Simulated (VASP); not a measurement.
# Ta in VASP: notebook

The runs below take Ta through single point, with r2SCAN.

Program: VASP 6.6.1. These are calculated values, not measurements. Logs are shortened: lines on timing, memory, paths and dates and some standing lists are left out, and cuts for length are marked.

## Step 1: The cell of the first run

The cell holds a slab with vacuum, 4 atoms: a = 2.900 Å, b = 2.900 Å, c = 13.749 Å, α = 90.00°, β = 90.00°, γ = 120.00°.

## Step 2: Single point, r2SCAN

The input, POSCAR:

```
Ta
1.0
    2.9003720700      0.0000000000      0.0000000000
   -1.4501860400      2.5117959000      0.0000000000
    0.0000000000      0.0000000000     13.7494110000
Ta
4
Direct
    0.6666666700      0.3333333300      0.4060637216
    0.3333333300      0.6666666700      0.2181911647
    0.6666666700      0.3333333300      0.7818088353
    0.3333333300      0.6666666700      0.5939362784
```

The input, INCAR.step1:

```
ALGO = Normal
DIPOL = 0.5 0.5 0.500
EDIFF = 1E-4
ENCUT = 520
GGA = PE
IDIPOL = 3
ISMEAR = 0
LASPH = True
LCHARG = False
LDIPOL = True
LREAL = False
LWAVE = True
NBANDS = 30
NELM = 100
PREC = Accurate
SIGMA = 0.01
```

The input, INCAR.step2:

```
ALGO = Normal
DIPOL = 0.5 0.5 0.500
EDIFF = 1E-6
ENCUT = 520
IDIPOL = 3
ISIF = 2
ISMEAR = 0
ISTART = 1
LASPH = True
LCHARG = True
LDIPOL = True
LELF = True
LMIXTAU = True
LREAL = False
LVACPOTAV = True
LVHAR = True
LWAVE = False
METAGGA = R2SCAN
NBANDS = 30
NELM = 100
PREC = Accurate
SIGMA = 0.01
```

The input, KPOINTS:

```
k-points
0
Gamma
  7 7 1
```

Potentials or basis: VASP PAW PBE potentials, release 64 (Ta_pv).

Run with:

```
cat potpaw_PBE.64/Ta_pv/POTCAR > POTCAR
cp INCAR.step1 INCAR
mpirun -np 1 vasp_std > vasp.out
cp INCAR.step2 INCAR
mpirun -np 1 vasp_std > vasp.out
```

OUTCAR:

```text
EDIFF = 1E-6
   ENCUT = 520
   ISIF = 2
   ISMEAR = 0
   ISTART = 1
   LASPH = True
   LREAL = False
   METAGGA = R2SCAN
   NELM = 100
   PREC = Accurate

 ion  position               nearest neighbor table
   1  0.667  0.333  0.406-   4 3.08   2 3.08   4 3.08   2 3.08   4 3.08   2 3.08
   2  0.333  0.667  0.218-   1 3.08   1 3.08   1 3.08
   3  0.667  0.333  0.782-   4 3.08   4 3.08   4 3.08
   4  0.333  0.667  0.594-   1 3.08   3 3.08   1 3.08   3 3.08   1 3.08   3 3.08

  LATTYP: Found a hexagonal cell.
 ALAT       =     2.9003720700
 C/A-ratio  =     4.7405679920

  Lattice vectors:

 A1 = (   2.9003720700,   0.0000000000,   0.0000000000)
 A2 = (  -1.4501860400,   2.5117959000,   0.0000000000)
 A3 = (   0.0000000000,   0.0000000000,  13.7494110000)

Analysis of symmetry for initial positions (statically):
=====================================================================
 Subroutine PRICEL returns:
 Original cell was already a primitive cell.

 Routine SETGRP: Setting up the symmetry group for a
 hexagonal supercell.

 Subroutine GETGRP returns: Found 12 space group operations
 (whereof 12 operations were pure point group operations)
 out of a pool of 24 trial point group operations.

The static configuration has the point symmetry D_3d.

Analysis of symmetry for dynamics (positions and initial velocities):
=====================================================================
 Subroutine PRICEL returns:
 Original cell was already a primitive cell.

 Routine SETGRP: Setting up the symmetry group for a
 hexagonal supercell.

 Subroutine GETGRP returns: Found 12 space group operations
 (whereof 12 operations were pure point group operations)
 out of a pool of 24 trial point group operations.

The dynamic configuration has the point symmetry D_3d.

 Subroutine INISYM returns: Found 12 space group operations
 (whereof 12 operations are pure point group operations),
 and found     1 'primitive' translations

----------------------------------------------------------------------------------------

                                     Primitive cell

  volume of cell :     100.1664

  direct lattice vectors                    reciprocal lattice vectors
     2.900372070  0.000000000  0.000000000     0.344783351  0.199060760  0.000000000
    -1.450186040  2.511795900  0.000000000     0.000000000  0.398121519  0.000000000
     0.000000000  0.000000000 13.749411000     0.000000000  0.000000000  0.072730388

  length of vectors
     2.900372070  2.900372079 13.749411000     0.398121521  0.398121519  0.072730388

  position of ions in fractional coordinates (direct lattice)
     0.666666670  0.333333330  0.406063722
     0.333333330  0.666666670  0.218191165
     0.666666670  0.333333330  0.781808835
     0.333333330  0.666666670  0.593936278

  ion indices of the primitive-cell ions
   primitive index   ion index
                 1           1
                 2           2
                 3           3
                 4           4

----------------------------------------------------------------------------------------

 KPOINTS: k-points

Automatic generation of k-mesh.
 Grid dimensions read from file:
 generate k-points for:    7    7    1

 Generating k-lattice:

  Cartesian coordinates                     Fractional coordinates (reciprocal lattice)
     0.049254764  0.028437251  0.000000000     0.142857143  0.000000000  0.000000000
     0.000000000  0.056874503  0.000000000     0.000000000  0.142857143  0.000000000
     0.000000000  0.000000000  0.072730388     0.000000000  0.000000000  1.000000000

  Length of vectors
     0.056874503  0.056874503  0.072730388

  Shift w.r.t. Gamma in fractional coordinates (k-lattice)
     0.000000000  0.000000000  0.000000000

 Subroutine IBZKPT returns following result:
 ===========================================

 Found      8 irreducible k-points:

 Following reciprocal coordinates:
            Coordinates               Weight
  0.000000  0.000000  0.000000      1.000000
  0.142857  0.000000  0.000000      6.000000
  0.285714  0.000000  0.000000      6.000000
  0.428571  0.000000  0.000000      6.000000
  0.142857  0.142857  0.000000      6.000000
  0.285714  0.142857  0.000000     12.000000
  0.428571  0.142857  0.000000      6.000000
  0.285714  0.285714  0.000000      6.000000
   k-points           NKPTS =      8   k-points in BZ     NKDIM =      8   number of bands    NBANDS=     30
   number of dos      NEDOS =    301   number of ions     NIONS =      4
   total plane-waves  NPLWV =  62208
   dimension x,y,z NGX =    24 NGY =   24 NGZ =  108
   dimension x,y,z NGXF=    48 NGYF=   48 NGZF=  216
   ions per type =               4
   NGX,Y,Z   is equivalent  to a cutoff of  13.76, 13.76, 13.06 a.u.
   NGXF,Y,Z  is equivalent  to a cutoff of  27.51, 27.51, 26.12 a.u.
 SYSTEM =  unknown system
   PREC   = accura    normal or accurate (medium, high low for compatibility)
   ISTART =      1    job   : 0-new  1-cont  2-samecut
   ICHARG =      0    charge: 1-file 2-atom 10-const
   ISPIN  =      1    spin polarized calculation?
   LNONCOLLINEAR =      F non collinear calculations
   LSORBIT =      F    spin-orbit coupling
   LASPH  =      T    aspherical Exc in radial PAW
   ENCUT  =  520.0 eV  38.22 Ry    6.18 a.u.   5.39  5.39 25.56*2*pi/ulx,y,z
   NELM   =    100;   NELMIN=  2; NELMDL=  0     # of ELM steps
   EDIFF  = 0.1E-05   stopping-criterion for ELM
   LREAL  =      F    real-space projection
   EDIFFG = 0.1E-04   stopping-criterion for IOM
   NSW    =      0    number of steps for IOM
   IBRION =     -1    ionic relax: 0-MD 1-quasi-New 2-CG
   NFREE  =      0    steps in history (QN), initial steepest desc. (CG)
   ISIF   =      2    stress and relaxation
   ISYM   =      2    0-nonsym 1-usesym 2-fastsym
   POTIM  = 0.5000    time-step for ionic-motion
   TEBEG  =    0.0;   TEEND  =   0.0 temperature during run
   PSTRESS=    0.0 pullay stress
   NELECT =      44.0000    total number of electrons
   NUPDOWN=      -1.0000    fix difference up-down
   EMIN   =  10.00;   EMAX   =-10.00  energy-range for DOS
   EFERMI =   0.00;   METHOD = LEGACY
   ISMEAR =     0;   SIGMA  =   0.01  broadening in eV -4-tet -1-fermi 0-gaus
   EFERMI_NEDOS =   21; number of points for ismear=-14 and -15
   IALGO  =     38    algorithm
   IMIX   =      4    mixing-type and parameters
     AMIX     =   0.40;   BMIX     =  1.00
     AMIX_MAG =   1.60;   BMIX_MAG =  1.00
  volume/ion in A,a.u.               =      25.04       168.99
  Fermi-wavevector in a.u.,A,eV,Ry     =   1.244472  2.351710 21.071474  1.548710
  Thomas-Fermi vector in A             =   2.378737
   LORBIT       =      0    0 simple, 1 ext, 2 COOP (PROOUT), +10 PAW based schemes
   METAGGA = R2SCAN    functional components
   LHFCALC =     F    Hartree Fock is set to
   AEXX    =    0.0000 exact exchange contribution
   IVDW    =     0    specifies the selected vdW correction
   LEPSILON=     F    determine dielectric tensor
   LRPA    =     F    only Hartree local field effects (RPA)
 non-spin polarized calculation
 Gauss-broadening in eV      SIGMA  =   0.01
  energy-cutoff  :      520.00
  volume of cell :      100.17
 maximum number of plane-waves:      2763
 NGX is ok and might be reduce to    24
   NGX = 11   NGY = 11   NGZ = 51

 dipolmoment           0.000000      0.000000     -0.000000 electrons x Angstroem

 number of electron      44.0000002 magnetization

 dipolmoment           0.000000      0.000000      0.000000 electrons x Angstroem

 Free energy of the ion-electron system (eV)
  ---------------------------------------------------
  ext. energy  EPLUGINS =         0.00000000
  ---------------------------------------------------
  free energy    TOTEN  =      -190.85614971 eV

  energy without entropy =     -190.85417478  energy(sigma->0) =     -190.85516224

 E-fermi :   2.9637     XC(G=0): -11.2001

 val. band max:        2.9632987125   @ k =   0.2857   0.1429   0.0000
 cond. band min:       2.9675249770   @ k =   0.2857   0.2857   0.0000
 fundamental gap:      0.0042262645
 Fermi energy:         2.9636615750

 k-point     1 :       0.0000    0.0000    0.0000
  band No.  band energies     occupation
      1     -32.8247      2.00000
      2     -32.7002      2.00000
      3     -32.4094      2.00000
      4     -32.1062      2.00000
      5     -31.9093      2.00000
      6     -31.9093      2.00000
[... 22 lines left out ...]
     29       4.1795      0.00000
     30       6.5389      0.00000

 k-point     2 :       0.1429    0.0000    0.0000
  band No.  band energies     occupation
      1     -32.7694      2.00000
      2     -32.6668      2.00000
      3     -32.4052      2.00000
      4     -32.1552      2.00000
      5     -32.1086      2.00000
      6     -32.0840      2.00000
[... 22 lines left out ...]
     29       4.9022      0.00000
     30       5.7999      0.00000

 k-point     3 :       0.2857    0.0000    0.0000
  band No.  band energies     occupation
      1     -32.6637      2.00000
      2     -32.6459      2.00000
      3     -32.5853      2.00000
      4     -32.5683      2.00000
      5     -32.4875      2.00000
      6     -32.4102      2.00000
[... 22 lines left out ...]
     29       6.2934      0.00000
     30       6.6665      0.00000

 k-point     4 :       0.4286    0.0000    0.0000
  band No.  band energies     occupation
      1     -32.9354      2.00000
      2     -32.9212      2.00000
      3     -32.8830      2.00000
      4     -32.8104      2.00000
      5     -32.4873      2.00000
      6     -32.4421      2.00000
[... 22 lines left out ...]
     29       6.8674      0.00000
     30       8.1720      0.00000

 k-point     5 :       0.1429    0.1429    0.0000
  band No.  band energies     occupation
      1     -32.6787      2.00000
      2     -32.6272      2.00000
      3     -32.4743      2.00000
      4     -32.4236      2.00000
      5     -32.3778      2.00000
      6     -32.3034      2.00000
[... 22 lines left out ...]
     29       5.8041      0.00000
     30       6.2344      0.00000

 k-point     6 :       0.2857    0.1429    0.0000
  band No.  band energies     occupation
      1     -32.7794      2.00000
      2     -32.7640      2.00000
      3     -32.7333      2.00000
      4     -32.6794      2.00000
      5     -32.5156      2.00000
      6     -32.4448      2.00000
[... 22 lines left out ...]
     29       5.9021      0.00000
     30       7.2954      0.00000

 k-point     7 :       0.4286    0.1429    0.0000
  band No.  band energies     occupation
      1     -32.9183      2.00000
      2     -32.9065      2.00000
      3     -32.8649      2.00000
      4     -32.7952      2.00000
      5     -32.4496      2.00000
      6     -32.4325      2.00000
[... 22 lines left out ...]
     29       6.9501      0.00000
     30       7.3654      0.00000

 k-point     8 :       0.2857    0.2857    0.0000
  band No.  band energies     occupation
      1     -32.7754      2.00000
      2     -32.7705      2.00000
      3     -32.7253      2.00000
      4     -32.6907      2.00000
      5     -32.5091      2.00000
      6     -32.5072      2.00000
[... 22 lines left out ...]
     29       6.4725      0.00000
     30       6.6989      0.00000

------------------------ aborting loop because EDIFF is reached ----------------------------------------

  FORCE on cell =-STRESS in cart. coord.  units (eV):
  Direction    XX          YY          ZZ          XY          YZ          ZX
  --------------------------------------------------------------------------------------
  -------------------------------------------------------------------------------------
  Total       -3.0138034     -3.0138034     -3.9492455      0.0000000      0.0000000     -0.0000000
  in kB      -48.2062499    -48.2062502    -63.1687896      0.0000001      0.0000000     -0.0000000
  external PRESSURE =     -53.1937633 kB  Pullay stress =       0.0000000 kB

 VOLUME and BASIS-vectors are now :
 -----------------------------------------------------------------------------
  energy-cutoff  :      520.00
  volume of cell :      100.17
      direct lattice vectors                 reciprocal lattice vectors
     2.900372070  0.000000000  0.000000000     0.344783351  0.199060760  0.000000000
    -1.450186040  2.511795900  0.000000000     0.000000000  0.398121519  0.000000000
     0.000000000  0.000000000 13.749411000     0.000000000  0.000000000  0.072730388

 POSITION                                       TOTAL-FORCE (eV/Angst)
 -----------------------------------------------------------------------------------
      1.45019      0.83727      5.58314         0.000000      0.000000     -0.417914
     -0.00000      1.67453      3.00000         0.000000     -0.000000      0.543498
      1.45019      0.83727     10.74941        -0.000000      0.000000     -0.543498
     -0.00000      1.67453      8.16627        -0.000000      0.000000      0.417914
 -----------------------------------------------------------------------------------
    total drift:                               -0.000000      0.000000      0.000000

  FREE ENERGIE OF THE ION-ELECTRON SYSTEM (eV)
  ---------------------------------------------------
  free  energy   TOTEN  =      -190.8561497065 eV

  energy  without entropy=     -190.8541747796  energy(sigma->0) =     -190.85516224
```

Run time: 1.9 min. Hardware: 1 thread of Intel Xeon 6975P-C, shared host; peak memory 0.26 GiB.

Results:

| Quantity | Value |
| --- | --- |
| Free energy | -190.8561 eV |
| Largest force | 0.543 eV/Å |
| Band gap on the k mesh | zero (band 22 reaches 3.70 eV, above the bottom of band 23 at 2.75 eV) |

Forces on the atoms (eV/Å):
```
Ta   0.000  0.000 -0.418
Ta   0.000  0.000  0.543
Ta   0.000  0.000 -0.543
Ta   0.000  0.000  0.418
```

Levels at points of the mesh, in eV from the Fermi level:
```tsv
k point	band 18	band 19	band 20	band 21	band 22	band 23	band 24	band 25	band 26	band 27
(0.00, 0.00, 0.00)	-1.06	-0.71	-0.21	0.41	0.73	0.73	0.82	0.82	1.01	1.01
```

Caveat: the PAW data sets were made with another functional, which shifts forces and pressure a little; spin-orbit coupling is left out, which moves the levels of the heavy elements.

(Continued in part 2 of 3.)

Refining the calculation:

The output of one of the VASP runs behind these results (Ta, r2SCAN, 7×7×1 mesh) holds a warning:

```
The minimum charge density times volume of the cell along the axis
of the dipole correction is larger 1E-1, which could mean that your
workfunction is not accurate as there is no field free region in
your cell. Please consider either increasing the size of your cell
along the dipole correction (vacuum dimension) or perhaps
increasing the precision of your calculation.
```

The vacuum is too thin. The density hasn't died away where the dipole correction puts its step in the potential, so the correction isn't reliable.

The run was repeated with 8 Å more vacuum around the slab, and nothing else changed.

The warning no longer appears.

|  | first run | second run |
| --- | --- | --- |
| energy per atom, σ → 0 (eV) | -47.7138 | -47.7057 |
| largest force on an atom (eV/Å) | 0.543 | 0.612 |

With the change the energy per atom rises by 0.0081 eV and the largest force rises by 0.069 eV/Å. As far as this setting goes, the second run's values are the better ones. The other settings are as before, and weren't tested. A separate warning, that VASP found no points to average the vacuum level over, does appear in the second run's output, so the level should be checked against the potential. The second run is a new one, and none of those above.

Both runs used VASP 6.6.1, the later one in a build with local bug fixes that don't change this comparison. The second took 170 s on one core of an Intel Xeon 6975P-C, on a shared host.
